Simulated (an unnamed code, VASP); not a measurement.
# Cross-check of AlP between VASP and the unnamed code, part 2 of 2

Aim: how closely do two programs agree when they are given the same cell, functional and k mesh? The cell is taken from a series of runs on this material, whose earlier steps may have relaxed, scaled, displaced or heated it; both programs get it as it stands.

VASP 6.6.1 and the unnamed code.

So far: The starting structure; VASP: zone-centre phonons, PBE, pair 1.

## 3. The unnamed code: zone-centre phonons, PBE, pair 1

Level of this step: the unnamed code beside VASP: Kohn-Sham DFT, plane waves, PBE (unnamed code).

The unnamed code runs on its PAW soft_1 files.

The same cell, functional and mesh now go to the unnamed code, which takes its cutoff from its data sets.

File input.yaml:

```yaml
crystal:
  lattice:
    - [4.0967642943, 0.0, 0.0]
    - [-2.0483821472, 3.5479019521, 0.0]
    - [0.0, 0.0, 24.4]
  atoms:
    - { symbol: Al, position: [0.3333333333, 0.6666666667, 0.4098360656] }
    - { symbol: P, position: [0.6666666667, 0.3333333333, 0.4098360656] }
  periodic: [true, true, false]
kpoints:
  mp_grid: { grid: [9, 9, 1] }
hamiltonian:
  xc: pbe
  pseudopotentials: { kind: paw, paw: { folder: soft_1 } }
scf:
  occupations: { method: fixed }
output:
  eigenvalues: true
phonons:
  method: dfpt
```

On the command line:

```sh
> dft run input.yaml --threads 4 --pin off --max-ram 16384MiB --backend cpu --events-out ev --progress --plain --runs-dir out
```

Numbers of over 12 decimals in the logs are rounded to 6 here.

The log of the run:

```text
Warning: crystal.symmetry: narrowed to the stabiliser of the run's FFT grids — unitary ops 12 → 6. A phonons.method: dfpt run fills in the rows of the dynamical matrix that it does not solve by its symmetry operations, which is exact only for operations that map its FFT grids onto themselves: filled in by any other, the frequencies could depend on the order in which like atoms are typed, or, by more than the grids' own error, on where the crystal sits among the grids' points. Excluded: 6 operations. The run can therefore solve more perturbations, solve them on more k-points, or both, and cost more. [rest of the remark cut]
Engine: dft, aarch64-unknown-linux-gnu
Pseudopotentials: kind: paw
Pseudopotential: Al, paw, valence charge 3, recommended cutoff 420 eV (normal), soft_1/Al.paw
Pseudopotential: P, paw, valence charge 5, recommended cutoff 420 eV (normal), soft_1/P.paw
Functional definition: PBE
  parameter kappa = 0.804
  parameter beta = 0.066725
  exchange = pbe_x(kappa = kappa, mu = beta*pi^2/3)
  correlation = pbe_c(beta = beta)
Crystal: 2 atoms, lattice volume = 354.652 Å³
Basis set: ecut = 420 eV, 6897 PW (Γ), exchange–correlation on 60×60×360 points (8 copies of the dense FFT grid, shifted against one another)
Bands: 8, of which v1, the nominal top of the filled ones, is band 4 counted from 1 (3 counted from 0)
Symmetry: 12 space group operations
k-points: 25 of 81 (irreducible under 2 space group operations, time reversal used)
Non-local potential: Al, projectors of the file, l = 0: 2, l = 1: 2, l = 2: 1
Non-local potential: P, projectors of the file, l = 0: 2, l = 1: 2, l = 2: 1
PAW form: soft (Blöchl's): semilocal exchange-correlation on the pseudo side does not see the compensation charge
PAW one-centre angular grid: Al, 110 points (default); XC on 64 Gauss nodes
PAW one-centre angular grid: P, 110 points (default); XC on 64 Gauss nodes
Initial density: superposition of atomic densities (neutral atoms: chi_scale 0, normalization atom)
Initial wavefunctions: pseudopotential atomic-orbital guess
Functional: x = pbe(κ = 0.804, μ = 0.219515), c = pbe(β = 0.066725)
SCF iter   1: F=—  HF=-1293.871919 eV  |F-HF|=—  |Δ(HF+E_count)|=         —  Δρ=1.75e-2  dr2=2.16e0  ethr=3.10e-3  ⟨swp⟩=7.4  Hψ=1866  notcnv=0  defer=47
preconditioner: auto → none  [insulator: Δε(μ)=1.929 eV  Ē_g=9.093 eV  n_scr=10 (ndim 8)  ℏωp=5.6 eV  f_vac=0.747  ε∞_Penn≈1.4]
SCF iter   2: F=—  HF=-1293.313415 eV  |F-HF|=—  |Δ(HF+E_count)|=   5.59e-1  Δρ=7.55e-3  dr2=1.91e-1  ethr=3.10e-3  ⟨swp⟩=4.6  Hψ=744  notcnv=0  defer=44
SCF iter   3: F=—  HF=-1293.272564 eV  |F-HF|=—  |Δ(HF+E_count)|=   4.09e-2  Δρ=3.36e-3  dr2=3.58e-2  ethr=2.39e-3  ⟨swp⟩=2.9  Hψ=347  notcnv=0  defer=43
SCF iter   4: F=—  HF=-1293.268783 eV  |F-HF|=—  |Δ(HF+E_count)|=   3.78e-3  Δρ=9.00e-4  dr2=2.44e-3  ethr=4.48e-4  ⟨swp⟩=2.8  Hψ=320  notcnv=0  defer=47
SCF iter   5: F=—  HF=-1293.268770 eV  |F-HF|=—  |Δ(HF+E_count)|=   1.29e-5  Δρ=1.10e-4  dr2=3.72e-5  ethr=3.05e-5  ⟨swp⟩=3.2  Hψ=368  notcnv=0  defer=50
SCF iter   6: F=—  HF=-1293.268782 eV  |F-HF|=—  |Δ(HF+E_count)|=   1.20e-5  Δρ=3.47e-5  dr2=8.30e-6  ethr=4.65e-7  ⟨swp⟩=3.4  Hψ=419  notcnv=0  defer=49
SCF iter   7: F=—  HF=-1293.268782 eV  |F-HF|=—  |Δ(HF+E_count)|=   6.06e-7  Δρ=4.03e-6  dr2=9.87e-8  ethr=1.04e-7  ⟨swp⟩=2.9  Hψ=309  notcnv=0  defer=49
SCF iter   8: F=—  HF=-1293.268784 eV  |F-HF|=—  |Δ(HF+E_count)|=   2.86e-6  Δρ=8.20e-7  dr2=4.21e-9  ethr=1.23e-9  ⟨swp⟩=2.6  Hψ=348  notcnv=0  defer=43
SCF iter   9: F=—  HF=-1293.268784 eV  |F-HF|=—  |Δ(HF+E_count)|=  1.81e-10  Δρ=1.50e-7  dr2=1.63e-10  ethr=5.26e-11  ⟨swp⟩=2.9  Hψ=352  notcnv=0  defer=43
SCF iter  10: F=-1293.268784 eV  HF=-1293.268784 eV  |F-HF|=2.96e-12  |Δ(HF+E_count)|=  3.16e-11  Δρ=3.86e-8  dr2=7.74e-12  ethr=1.25e-12  ⟨swp⟩=18.9  Hψ=2367  notcnv=0
SCF 1 converged in 10 iterations: F = -1293.268784 eV  dr2 = 7.74e-12
  greatest PAW one-centre occupation: 0.767 electrons in one spin orbital (limit 2), on the P atom at site 1 (counted from 0), in its partial waves of l = 0
DFPT response loops at Γ: preconditioner auto → none (the input reference at scf.mixing.eps_inf says where Resta's filter doesn't serve); β = 0.50; Broyden in place of MSR1
SCF converged after 10 iterations
Free energy (F): -1293.268784 eV
Harris-Foulkes:  -1293.268784 eV  (|F-HF|=2.96e-12)
Internal energy: -1293.268784 eV  (E = F + TS)
E sigma→0 (E₀):  -1293.268784 eV
Fermi energy:    -5.327259 eV
--- Per-component energies (eV) ---
  E_band       = -75.386221
  E_kinetic    = 86.801791
  E_local      = -2230.614033  (includes V_loc(G=0)·N_el)
  E_nonlocal   = 41.846585
  E_hartree    = 1062.122580
  E_xc         = -108.012241
  E_vxc        = -86.643676  (∫ρ·V_xc dr)
  E_paw        = -1027.401262  (= ΣΔE_a)
  E_vpaw       = -11.022105  (= ΣTr[D̂ρ^β])
  E_aug_tail   = -0.000002  (compensation charges beyond the density's cutoff)
  E_ewald      = 881.987796
  E_smearing   = -0.000000  (= −TS)
  E_closure    = 0.000000  (closes the sum)
  Σ components = -1293.268784   (vs F -1293.268784, Δ=0.00e0)
--- Band table (eV; the first three rows and the last of 25) ---
  k-point 0: bands = ["-15.5954", "-6.9945", "-6.3851", "-6.3851", "-3.9065", "-1.0709", "-1.0709", "-0.9833"]
  k-point 1: bands = ["-15.5003", "-7.1724", "-6.8855", "-6.5208", "-3.2415", "-1.1955 (-1.1955°)", "-0.7695", "-0.6842"]
  k-point 2: bands = ["-15.2327", "-8.4656", "-6.8171", "-6.5708", "-2.8196", "-0.8859 (-0.8860°)", "-0.8480", "-0.0000"]
  k-point 24: bands = ["-14.6738", "-9.8133", "-7.8884", "-5.8552", "-2.1676", "-1.3302", "-0.5767", "0.6897"]
  ° read free of the cell's end (the report's vacuum.weakly_bound_levels)
--- Phonons (Γ-DFPT): 4 representative perturbations + reference, on 25 of 81 k-points (Σ response iterations 13) ---
  ASR residual: 6.475e-5 → 0.000e0 eV/Å²; symmetrization residual: 4.076e-6 eV/Å²
  The last average, over the group as it would stand without the narrowing to the FFT grids, took up to 3.553e-15 eV/Å² of the zone centre's force constants
  ASR residual per site (eV/Å²): 9.26e-6 6.48e-5
  Γ frequencies (cm⁻¹): 0.00 0.00 0.00 110.97 440.14 440.14
  non-analytic LO–TO correction: not included (Born effective charges unavailable; polar crystals: no LO–TO splitting at Γ)
```

The job ended after 7.7 s (4 threads of Arm Neoverse V2, shared host; peak memory 0.79 GiB).

## 4. Differences

Known differences besides the potentials themselves: fixed occupations in the unnamed code, narrow Gaussian smearing in VASP; the unnamed code cuts the interaction across the vacuum, VASP repeats the sheet with a dipole correction (LDIPOL); the cutoff is 420 eV in the unnamed code and 500 eV in VASP. Total energies have different zeros and are not compared.

Compared:

| quantity | unnamed code | VASP | difference |
| --- | --- | --- | --- |
| frequency 1 of the sorted lists (cm⁻¹) | 0.0 | -136.6 | +136.6 |

That frequency is where the two lists differ most. Here are all the zone-centre modes by rising frequency (cm⁻¹; imaginary ones negative). Three are rigid translations and should lie at zero:

| program | modes |
| --- | --- |
| unnamed code | 0.0, 0.0, 0.0, 111.0, 440.1, 440.1 |
| VASP | -136.6, -0.1, -0.1, 201.9, 439.5, 439.5 |

Not compared: the zone-centre modes one by one (VASP has an acoustic mode far from zero). Where the cell holds vacuum, a pressure given here is an average over it and none of the material.

## 5. VASP: zone-centre phonons, PBE, pair 2

Second derivatives magnify differences that forces hide, and they need a tight electronic threshold.

File INCAR:

```
SYSTEM = AlP
PREC = Accurate
ENCUT = 500
EDIFF = 1E-08
NELM = 120
ISMEAR = 0
SIGMA = 0.01
LREAL = .FALSE.
ALGO = Normal
GGA = PE
NBANDS = 10
LORBIT = 11
LWAVE = .FALSE.
LCHARG = .FALSE.
ISIF = 2
LDIPOL = .TRUE.
IDIPOL = 3
DIPOL = 0.5 0.5 0.41
LVHAR = .TRUE.
IBRION = 8
LASPH = .TRUE.
GGA_COMPAT = .FALSE.
EFERMI = MIDGAP
NELMDL = -8
KPAR = 2
```

File POSCAR:

```
AlP
1.0
    4.1361562586      0.0000000000      0.0000000000
   -2.0680781293      3.5820163940      0.0000000000
    0.0000000000      0.0000000000     24.4000000000
Al P
1 1
Direct
    0.3333333333      0.6666666667      0.4098360656
    0.6666666666      0.3333333334      0.4098360656
```

File KPOINTS:

```
Automatic mesh
0
Gamma
9 9 1
0 0 0
```

Potentials, in the order of the species: Al and P (PBE family, release 64).

On the command line:

```sh
> mpirun -np 2 vasp_std
```

The log of the run:

```text
[... set-up lines as in an earlier step ...]
 entering main loop
       N       E                     dE             d eps       ncg     rms          rms(c)
DAV:   1     0.407737991602E+02    0.40774E+02   -0.19646E+03   240   0.452E+02
DAV:   2    -0.372488561029E+01   -0.44499E+02   -0.40292E+02   332   0.752E+01
DAV:   3    -0.961230373745E+01   -0.58874E+01   -0.58774E+01   338   0.339E+01
DAV:   4    -0.973353552393E+01   -0.12123E+00   -0.12121E+00   386   0.610E+00
[...]
DAV:  25    -0.913422062473E+01   -0.14946E-06   -0.22765E-09   288   0.127E-04    0.153E-05
DAV:  26    -0.913422063929E+01   -0.14560E-07   -0.71240E-11   334   0.350E-05    0.108E-05
DAV:  27    -0.913422064181E+01   -0.25140E-08    0.31638E-11   280   0.169E-05
   1 F= -.91342206E+01 E0= -.91342206E+01  d E =0.000000E+00
 Linear response reoptimize wavefunctions to high precision
DAV:   1    -0.913422064212E+01   -0.30866E-09    0.67165E-11   340   0.394E-06
DAV:   2    -0.913422064206E+01    0.57526E-10    0.69595E-11   302   0.286E-07
 Linear response DOF=           4
 Linear response progress:
[...]
RMM:  11    -0.499782227436E-01   -0.12723E-06    0.51937E-08  1454   0.347E-05    0.145E-05
RMM:  12    -0.499781823966E-01    0.40347E-07    0.12188E-08  1684   0.124E-05    0.358E-06
RMM:  13    -0.499781889796E-01   -0.65830E-08    0.50521E-10  1476   0.842E-06    0.126E-06
 first order change of Fermi-energy   0.17224E-03
 force on displaced ion       2 direction 1 :  -9.360   0.001   0.000
 Linear response progress:
  Degree of freedom:   4/  4
       N       E                     dE             d eps       ncg     rms          rms(c)
RMM:   1    -0.594777229821E-01   -0.59478E-01    0.14533E-02   545   0.118E+00
RMM:   2    -0.595151518843E-01   -0.37429E-04   -0.12988E-03   427   0.214E-01    0.554E-02
RMM:   3    -0.593267694353E-01    0.18838E-03   -0.30195E-04   404   0.707E-02    0.349E-02
RMM:   4    -0.594184644269E-01   -0.91695E-04   -0.76940E-05   428   0.306E-02    0.136E-02
[...]
RMM:  18    -0.597234464812E-01   -0.17587E-06   -0.58283E-09   469   0.100E-05    0.161E-06
RMM:  19    -0.597235158868E-01   -0.69406E-07   -0.53640E-09   438   0.870E-06    0.189E-07
RMM:  20    -0.597235191293E-01   -0.32426E-08   -0.20713E-09   393   0.527E-06    0.112E-07
 first order change of Fermi-energy   0.83640E-01
 force on displaced ion       2 direction 3 :  -0.000   0.000  -4.287
 Linear response finished
```

From OUTCAR (step 5):

```text
  Total       -3.8022851     -3.8022851     -0.0046352      0.0000000      0.0000000     -0.0000000
  in kB      -16.8515919    -16.8515919     -0.0205428      0.0000000      0.0000000     -0.0000000
  external PRESSURE =     -11.2412422 kB  Pullay stress =       0.0000000 kB

 POSITION                                       TOTAL-FORCE (eV/Angst)
 -----------------------------------------------------------------------------------
     -0.00000      2.38801     10.00000         0.000000      0.000000     -0.000000
      2.06808      1.19401     10.00000        -0.000000      0.000000      0.000000
 -----------------------------------------------------------------------------------
    total drift:                                0.000000     -0.000000      0.000002

[... 1 part as in an earlier step ...]

[... 1 further part left out ...]
```

## 6. The unnamed code: zone-centre phonons, PBE, pair 2

The same cell, functional and mesh now go to the unnamed code, which takes its cutoff from its data sets.

The cell is taken from a series of runs on this material, whose earlier steps may have relaxed, scaled, displaced or heated it; both programs get it as it stands.

input.yaml, as its differences from that of step 3:

```diff
@@ -2,4 +2,4 @@
   lattice:
-    - [4.0967642943, 0.0, 0.0]
-    - [-2.0483821472, 3.5479019521, 0.0]
+    - [4.1361562586, 0.0, 0.0]
+    - [-2.0680781293, 3.582016394, 0.0]
     - [0.0, 0.0, 24.4]
```

On the command line:

```sh
> dft run input.yaml --threads 4 --pin off --max-ram 16384MiB --backend cpu --events-out ev --progress --plain --runs-dir out
```

The log of the run:

```text
[...]
Crystal: 2 atoms, lattice volume = 361.505 Å³
Basis set: ecut = 420 eV, 6981 PW (Γ), exchange–correlation on 60×60×360 points (8 copies of the dense FFT grid, shifted against one another)
Bands: 8, of which v1, the nominal top of the filled ones, is band 4 counted from 1 (3 counted from 0)
Symmetry: 12 space group operations
[...]
E sigma→0 (E₀):  -1293.202364 eV
Fermi energy:    -5.320438 eV
[...]
--- Band table (eV; the first three rows and the last of 25) ---
[...]
° read free of the cell's end (the report's vacuum.weakly_bound_levels)
[...]
ASR residual: 1.135e-4 → 0.000e0 eV/Å²; symmetrization residual: 1.868e-6 eV/Å²
[...]
ASR residual per site (eV/Å²): 3.44e-5 1.14e-4
  Γ frequencies (cm⁻¹): 0.00 0.00 0.00 115.39 420.70 420.70
[...]
[key lines of the parts left out:]
SCF converged after 10 iterations
Free energy (F): -1293.202364 eV
```

Wall time 7.4 s (4 threads of Arm Neoverse V2, shared host); peak memory 0.79 GiB.

## 7. Side by side

Both answers:

| quantity | unnamed code | VASP | difference |
| --- | --- | --- | --- |
| frequency 1 of the sorted lists (cm⁻¹) | 0.0 | -133.8 | +133.8 |

That frequency is where the two lists differ most. Here are all the zone-centre modes by rising frequency (cm⁻¹; imaginary ones negative). Three are rigid translations and should lie at zero:

| program | modes |
| --- | --- |
| unnamed code | 0.0, 0.0, 0.0, 115.4, 420.7, 420.7 |
| VASP | -133.8, 0.0, 0.0, 202.0, 420.1, 420.1 |

Not compared: the zone-centre modes one by one (VASP has an acoustic mode far from zero). Where the cell holds vacuum, a pressure given here is an average over it and none of the material.

## 8. Outcome

- difference in frequency 1 of the sorted lists (zone-centre phonons, PBE, pair 1): 137 cm⁻¹
- difference in frequency 1 of the sorted lists (zone-centre phonons, PBE, pair 2): 134 cm⁻¹

**Reading.** The difference in frequency 1 of the sorted lists is 137 cm⁻¹ (zone-centre phonons, PBE, pair 1). What causes the difference of the zone-centre phonons, PBE, pair 1 pair stays open here. What causes the difference of the zone-centre phonons, PBE, pair 2 pair stays open here. Such differences can come from data sets, numerical settings and the points named under the comparisons, not from the functional's error against experiment.

## A fault in the set-up: the dipole correction in a response run

The input of VASP's phonon run in step 5 combines linear response (IBRION = 8) with the dipole correction (LDIPOL). VASP doesn't warn of that, but in this version the combination can spoil the modes that move atoms along the normal. The modes show it: a free slab can be moved in any direction at no cost, so three of them must be zero, yet only two lie within 10 cm⁻¹ of zero.

The rerun leaves the dipole correction out. Changes to INCAR:

```diff
-LDIPOL = .TRUE.
-IDIPOL = 3
-DIPOL = 0.5 0.5 0.41
-LVHAR = .TRUE.
```

The runs side by side:

| run | LDIPOL |
| --- | --- |
| first run | on |
| rerun | off |
| finite displacements | on |

The modes in cm⁻¹, with imaginary ones negative and each column sorted, so that a row need not be the same vibration throughout:

| no. | first run | rerun | finite displacements | unnamed code, unchanged |
| --- | --- | --- | --- | --- |
| 1 | -133.8 | -0.4 | -0.3 | 0.0 |
| 2 | 0.0 | 0.0 | 0.0 | 0.0 |
| 3 | 0.0 | 0.0 | 0.0 | 0.0 |
| 4 | 202.0 | 112.9 | 114.4 | 115.4 |
| 5 | 420.1 | 420.1 | 420.1 | 420.7 |
| 6 | 420.1 | 420.1 | 420.1 | 420.7 |

Finite displacements (IBRION = 6) are an independent check, and do work with the dipole correction. Row by row, the rerun and that check differ by at most 1.6 cm⁻¹. Differences are taken before rounding. The first run was on 2 MPI ranks of Intel Xeon Platinum 8375C at 2.90GHz (Ice Lake), shared host. The new runs used another build of VASP 6.6.1, on 2 MPI ranks of AMD EPYC (Zen 3) in a virtual machine, shared host.

Other runs of this study shared this setting, and were rerun too (modes are numbered from the lowest):

| run | quantity | first | rerun |
| --- | --- | --- | --- |
| PBE phonon run, first cell vector 4.097 Å | mode 1 (cm⁻¹) | -136.6 | -0.3 |
|  | mode 4 (cm⁻¹) | 201.9 | 108.2 |

Row by row, the first run and the rerun differ most at no. 1 (-133.8 against -0.4 cm⁻¹) and no. 4 (202.0 against 112.9 cm⁻¹). Row by row, the rerun and the unnamed code differ by at most 2.6 cm⁻¹. The new values replace the first ones. The other numbers above are still those of the first settings.

[Lines on the potential files, build, host, timing and source positions are cut from VASP's logs without a mark.]

[Logs are printed without paths, hosts, clocks, repeated set-up lines and the standing remarks that a program may print on its own settings, such as how far it seeks lower states.]

[Hosts, paths, dates, database ids (printed as entryN), source tags and the programs' standing remarks are cut or masked in the printed files.]

[VASP runs that did not converge can be left out without a line of their own.]
